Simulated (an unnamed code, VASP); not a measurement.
# AlAs in two plane-wave programs, part 2 of 2

Wanted: the spread between two codes on one cell, functional and k mesh. The cell is taken from a series of runs on this material, whose earlier steps may have relaxed, scaled, displaced or heated it; both programs get it as it stands.

VASP 6.6.1 and the unnamed code.

So far: The structure; the unnamed code: dielectric response, PBE; VASP: dielectric response, PBE.

**3. VASP: dielectric response, PBE (continued)**

Level of this step: PBE; plane waves and PAW (As, Al) (VASP).

Numbers of over 12 decimals in the logs are rounded to 6 here.

OUTCAR, selected parts (step 3):

```text
ion  position               nearest neighbor table
   1  0.750  0.750  0.750-   2 2.45   2 2.45   2 2.45   2 2.45
   2  0.000  0.000  0.000-   1 2.45   1 2.45   1 2.45   1 2.45

  LATTYP: Found a face centered cubic cell.
 ALAT       =     5.6608000000

 Subroutine GETGRP returns: Found 24 space group operations
 (whereof 24 operations were pure point group operations)

The static configuration has the point symmetry T_d .

 Found     10 irreducible k-points:

   k-points           NKPTS =     10   k-points in BZ     NKDIM =     10   number of bands    NBANDS=     10

   dimension x,y,z NGX =    28 NGY =   28 NGZ =   28
   dimension x,y,z NGXF=    56 NGYF=   56 NGZF=   56

   ENCUT  =  400.0 eV  29.40 Ry    5.42 a.u.   6.53  6.53  6.53*2*pi/ulx,y,z

   NELECT =       8.0000    total number of electrons

 k-points in reciprocal lattice and weights: Automatic mesh
   0.00000000  0.00000000  0.00000000       0.008
   0.20000000  0.00000000  0.00000000       0.064
   0.40000000  0.00000000  0.00000000       0.064
   0.20000000  0.20000000  0.00000000       0.048
   0.40000000  0.20000000  0.00000000       0.192
  -0.40000000  0.20000000  0.00000000       0.192
  -0.20000000  0.20000000  0.00000000       0.096
   0.40000000  0.40000000  0.00000000       0.048
  -0.40000000  0.40000000  0.00000000       0.096
  -0.40000000  0.40000000  0.20000000       0.192

 average (electrostatic) potential at core
       1 -49.5347       2 -76.1857

  Total        0.8004090      0.8004090      0.8004090     -0.0000000     -0.0000000      0.0000000
  in kB       28.2780274     28.2780274     28.2780274     -0.0000000     -0.0000000      0.0000000
  external PRESSURE =      28.2780274 kB  Pullay stress =       0.0000000 kB

  energy-cutoff  :      400.00
  volume of cell :       45.35
      direct lattice vectors                 reciprocal lattice vectors
     0.000000000  2.830400000  2.830400000    -0.176653477  0.176653477  0.176653477
     2.830400000  0.000000000  2.830400000     0.176653477 -0.176653477  0.176653477
     2.830400000  2.830400000  0.000000000     0.176653477  0.176653477 -0.176653477

 POSITION                                       TOTAL-FORCE (eV/Angst)
 -----------------------------------------------------------------------------------
      4.24560      4.24560      4.24560        -0.000000     -0.000000     -0.000000
      0.00000      0.00000      0.00000         0.000000      0.000000      0.000000
 -----------------------------------------------------------------------------------
    total drift:                               -0.000000     -0.000000     -0.000000

 MACROSCOPIC STATIC DIELECTRIC TENSOR (including local field effects in DFT)
 ------------------------------------------------------
          12.432531    -0.000000    -0.000000
          -0.000000    12.432531    -0.000000
          -0.000000     0.000000    12.432531
 ------------------------------------------------------

 PIEZOELECTRIC TENSOR (including local field effects)  for field in x, y, z        (C/m^2)
          XX          YY          ZZ          XY          YZ          ZX
  --------------------------------------------------------------------------------
  x    -0.00000     0.00000     0.00000     0.00000     0.72400     0.00000
  y     0.00000    -0.00000     0.00000     0.00000     0.00000     0.72400
  z     0.00000     0.00000    -0.00000     0.72400     0.00000     0.00000

 BORN EFFECTIVE CHARGES (including local field effects) (in |e|, cummulative output)
 ---------------------------------------------------------------------------------
 ion    1
    1    -2.35839    -0.00000     0.00000
    2     0.00000    -2.35839     0.00000
    3    -0.00000     0.00000    -2.35839
 ion    2
    1     2.35839     0.00000     0.00000
    2    -0.00000     2.35839    -0.00000
    3     0.00000    -0.00000     2.35839
```

The dielectric response converges more slowly with the mesh than energies do, so tensor and charges may still move on a finer one.

**4. Side by side**

Known differences besides the potentials themselves: fixed occupations in the unnamed code, narrow Gaussian smearing in VASP; the data sets hold 18 valence electrons in the unnamed code (on its default PAW (the set named soft_2) files) and 8 in VASP; the cutoff is 420 eV in the unnamed code and 400 eV in VASP. Total energies have different zeros and are not compared.

The two programs side by side:

```
quantity  unnamed  VASP  difference
   ε∞ xx    8.41  12.43    -32.33 %
   ε∞ yy    8.41  12.43    -32.33 %
   ε∞ zz    8.41  12.43    -32.33 %
```

**5. What came out**

* difference in ε∞ xx (dielectric response, PBE): -32 %

The difference in ε∞ xx is -32 % (dielectric response, PBE), beyond the 5 % picked in this series as the mark of a large difference. The data sets hold unlike numbers of valence electrons (18 in the unnamed code and 8 in VASP), so part of the differences may come from the potentials. What causes the difference of the dielectric response, PBE pair stays open here. How closely two codes agree says nothing of how well the functional describes the real material.

Measured cost of the runs behind these results (dielectric response, PBE, AlAs, 2 atoms, k-mesh 5×5×5), on shared hosts:

| program | cutoff | hardware | wall time |
| --- | --- | --- | --- |
| VASP | 400 eV | 1 MPI rank of Intel Xeon Platinum 8488C (Sapphire Rapids) | not given |
| unnamed code | 420 eV | 4 threads of Arm Neoverse V2 | 1.4 s |

**Correction: too coarse a k mesh for the dielectric tensor**

The dielectric tensor of VASP's dielectric run of AlAs at PBE comes from a 5×5×5 mesh. It converges far more slowly with the k mesh than the energy does, because the transitions with the least energy weigh most and often lie in a small part of the zone. VASP doesn't warn of that, so only denser meshes can show it.

The rerun has a denser mesh. Changes to INCAR:

```diff
+KPAR = 4
```

KPOINTS:

```
Automatic mesh
0
Gamma
20 20 20
0 0 0
```

KPAR shares the k points among the ranks. Before and after:

| run | k mesh | ε∞ xx |
| --- | --- | --- |
| first run | 5×5×5 | 12.433 |
| the same again | 5×5×5 | 12.433 |
| test | 8×8×8 | 9.777 |
| test | 10×10×10 | 9.442 |
| test | 15×15×15 | 9.304 |
| rerun | 20×20×20 | 9.296 |

The last two rows agree within 0.008 in ε∞, so these results are converged in this setting to about that. The first run was on 1 MPI rank of Intel Xeon Platinum 8488C (Sapphire Rapids), shared host. The new runs used another build of VASP 6.6.1, on 4 MPI ranks of AMD EPYC (Zen 3) in a virtual machine, shared host.

ε∞ xx goes from 12.433 to 9.296 (-25.2 %). These values supersede the first ones. Other numbers and conclusions above still rest on the first settings, and may be off too.

Beside the unnamed code, whose run is unchanged and keeps its own mesh (differences are the unnamed code less VASP):

| quantity | unnamed code | VASP, first | VASP, rerun | difference, first | difference, rerun |
| --- | --- | --- | --- | --- | --- |
| ε∞ xx | 8.413 | 12.433 | 9.296 | -4.020 | -0.883 |

The rerun lies closer to the unnamed code, so VASP's set-up was at least part of the first difference there.

[Lines on the potential files, build, host, timing and source positions are cut from VASP's logs without a mark.]

[Logs are printed without paths, hosts, clocks, repeated set-up lines and the standing remarks that a program may print on its own settings, such as how far it seeks lower states.]

[Hosts, paths, dates, database ids (printed as entryN), source tags and the programs' standing remarks are cut or masked in the printed files.]

[VASP runs that did not converge can be left out without a line of their own.]
